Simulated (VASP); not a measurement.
# HfZrS3: relaxation of cell and atoms with PBE

The system is HfZrS3.

```
CELL_PARAMETERS angstrom
4.74801 0.00000 0.00000
0.00000 4.74801 0.00000
0.00000 0.00000 4.74801
ATOMIC_POSITIONS crystal
Zr 0.50000 0.50000 0.50000
Hf 0.00000 0.00000 0.00000
S 0.50000 0.00000 0.00000
S 0.00000 0.50000 0.00000
S 0.00000 0.00000 0.50000
```

The cell was built from a structure type or drawn by symmetry, and may not be a known phase.

| Item | Value |
| --- | --- |
| Program | VASP 6.6.1 |
| Task | relaxation of cell and atoms |
| Functional | PBE |
| Potentials or basis | VASP PAW PBE potentials, release 64 (Zr_sv, Hf_pv, S) |
| Cutoff | 600 eV |
| k mesh | 4 × 4 × 4 |
| Occupations | gaussian, width 0.1 eV |
| Spin | no spin polarisation |
| Dipole correction | no |
| Further INCAR settings | ALGO = Normal; EDIFF = 1e-06; IBRION = 2; EDIFFG = -0.04; NSW = 90; ISIF = 3 |

The relaxed volume is 22.48 Å³/atom. The relaxed cell is a = 4.826 Å, b = 4.826 Å, c = 4.826 Å, α = 90.00°, β = 90.00°, γ = 90.00°. The space group after relaxing (to 0.1 Å) is Pm-3m (No. 221), the energy gained by relaxing is 15.1 meV/atom and the ionic steps are 3. The pressure after relaxing is 0.0 GPa.

Step by step:
```csv
step,energy change (eV),largest force (eV/Å),pressure (GPa),volume (Å³)
1,0.0000,0.0000,4.74,107.04
2,-0.0234,0.0000,-3.35,117.14
3,-0.0754,0.0000,-0.02,112.38
```

Final structure:
```cif
data_structure
_symmetry_space_group_name_H-M 'P 1'
_symmetry_Int_Tables_number 1
_cell_length_a 4.8258
_cell_length_b 4.8258
_cell_length_c 4.8258
_cell_angle_alpha 90.000
_cell_angle_beta 90.000
_cell_angle_gamma 90.000
_cell_volume 112.38
loop_
_atom_site_label
_atom_site_type_symbol
_atom_site_fract_x
_atom_site_fract_y
_atom_site_fract_z
_atom_site_occupancy
Zr1 Zr 0.50000 0.50000 0.50000 1
Hf1 Hf 0.00000 0.00000 0.00000 1
S1 S 0.50000 0.00000 0.00000 1
S2 S 0.00000 0.50000 0.00000 1
S3 S 0.00000 0.00000 0.50000 1
```

Levels at points of the mesh, in eV from the Fermi level:
| k point | band 17 | band 18 | band 19 | band 20 | band 21 | band 22 | band 23 | band 24 |
| --- | --- | --- | --- | --- | --- | --- | --- | --- |
| (0.00, 0.00, 0.00) | -1.70 | -1.70 | -1.70 | -0.98 | -0.98 | -0.98 | -0.63 | -0.63 |
| (0.50, 0.00, 0.00) | -3.64 | -2.10 | -2.10 | -0.18 | -0.12 | 0.16 | 0.93 | 1.20 |
| (0.50, 0.50, 0.00) | -3.55 | -3.33 | -1.52 | 0.05 | 0.21 | 0.92 | 0.99 | 0.99 |
| (0.50, 0.50, 0.50) | -1.19 | -1.19 | -1.19 | -0.13 | 0.04 | 0.04 | 0.04 | 0.35 |

Wall time 2 min on 1 thread of Intel Xeon 8259CL, on a shared host, peak memory 0.27 GiB.

Caveat: the highest band isn't always empty, so the run may have too few bands; spin-orbit coupling is left out, which moves the levels of the heavy elements.

Refining the calculation:

There is a warning in the output of the VASP run above:

```
Your highest band is occupied at some k-points! Unless you are
performing a calculation for an insulator or semiconductor, without
unoccupied bands, you have included TOO FEW BANDS!! Please increase
the parameter NBANDS in file INCAR to ensure that the highest band
is unoccupied at all k-points. It is always recommended to include
a few unoccupied bands to accelerate the convergence of
molecular-dynamics runs (even for insulators or semiconductors),
since the presence of unoccupied bands improves wavefunction
prediction and helps to suppress 'band-crossings'.
```

With 24 bands the highest one wasn't always empty. A run without an empty band can't tell whether further states should be occupied, and if they should, its results are off.

The run was repeated with this line in the INCAR, all else as before:

```
NBANDS = 34
```

The warning no longer appears.

|  | first run | second run |
| --- | --- | --- |
| relaxed volume per atom (Å³) | 22.48 | 22.49 |
| relaxed length of the first cell vector (Å) | 4.826 | 4.827 |

Here the values hardly move, which could only be known by checking.

Both runs used VASP 6.6.1, the later one in a build with local bug fixes. The second took 60 s on one core of an Intel Xeon 6975P-C, on a shared host.

The run was launched with:

```sh
cat potpaw_PBE.64/Zr_sv/POTCAR potpaw_PBE.64/Hf_pv/POTCAR potpaw_PBE.64/S/POTCAR > POTCAR
mpirun -np 1 vasp_std > vasp.out
```
